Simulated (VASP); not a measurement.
MgO, 2 atoms in the cell. The structure is cubic, space group Fm-3m (No. 225). Conventional cell: a = 4.217 Å, b = 4.217 Å, c = 4.217 Å, α = 90.00°, β = 90.00°, γ = 90.00°. Mg (site symmetry m-3m) has 6 O at 2.11 Å within 2.8 Å. O (site symmetry m-3m) has 6 Mg at 2.11 Å within 2.8 Å. 

| Property | Result |
| --- | --- |
| Program | VASP 6.6.1 |
| Task | relaxation of cell and atoms |
| Functional | LDA |
| Potentials or basis | VASP PAW LDA potentials, release 64 (Mg_sv, O) |
| Cutoff | 600 eV |
| k mesh | 14 × 14 × 14 |
| Occupations | fermi-dirac, width 0.05 eV |
| Spin | no spin polarisation |
| Dipole correction | no |
| Further INCAR settings | ALGO = Normal; EDIFF = 1e-07; IBRION = 2; EDIFFG = -0.002; NSW = 100; ISIF = 3 |

Potentials or basis: VASP PAW LDA potentials, release 64 (Mg_sv, O).

Run with:

```console
$ cat potpaw_LDA.64/Mg_sv/POTCAR potpaw_LDA.64/O/POTCAR > POTCAR
$ mpirun -np 1 vasp_std > vasp.out
```

Hardware: 1 thread of Intel(R) Xeon(R) Platinum 8488C (Sapphire Rapids), on a shared host.

**Question.** Estimate the wall time of this run.

**Answer.** Run time: 31 s on 1 thread of Intel(R) Xeon(R) Platinum 8488C (Sapphire Rapids), on a shared host, peak memory 0.14 GiB. Counts: scf iterations 30, k points 104, ion steps 3.

Checking the settings:

A setting needs another look in the VASP run above. ENCUT = 600 eV leaves little margin over the default cutoff (ENMAX) of the Mg_sv potential. An incomplete basis shows most in the stress, where it acts as a false pressure (Pulay stress), and so also in a relaxed cell. The usual choice for stresses is about 1.3 times the largest ENMAX.

The run was repeated with this line in the INCAR, and nothing else changed:

```
ENCUT = 650
```

|  | first run | second run |
| --- | --- | --- |
| relaxed volume per atom (Å³) | 9.01 | 8.99 |

Here the values hardly move, which could only be known by checking.

Both runs used VASP 6.6.1, the later one in a build with local bug fixes that don't change this comparison. The second took 26 s on one core of an Intel Xeon 6975P-C, on a shared host.
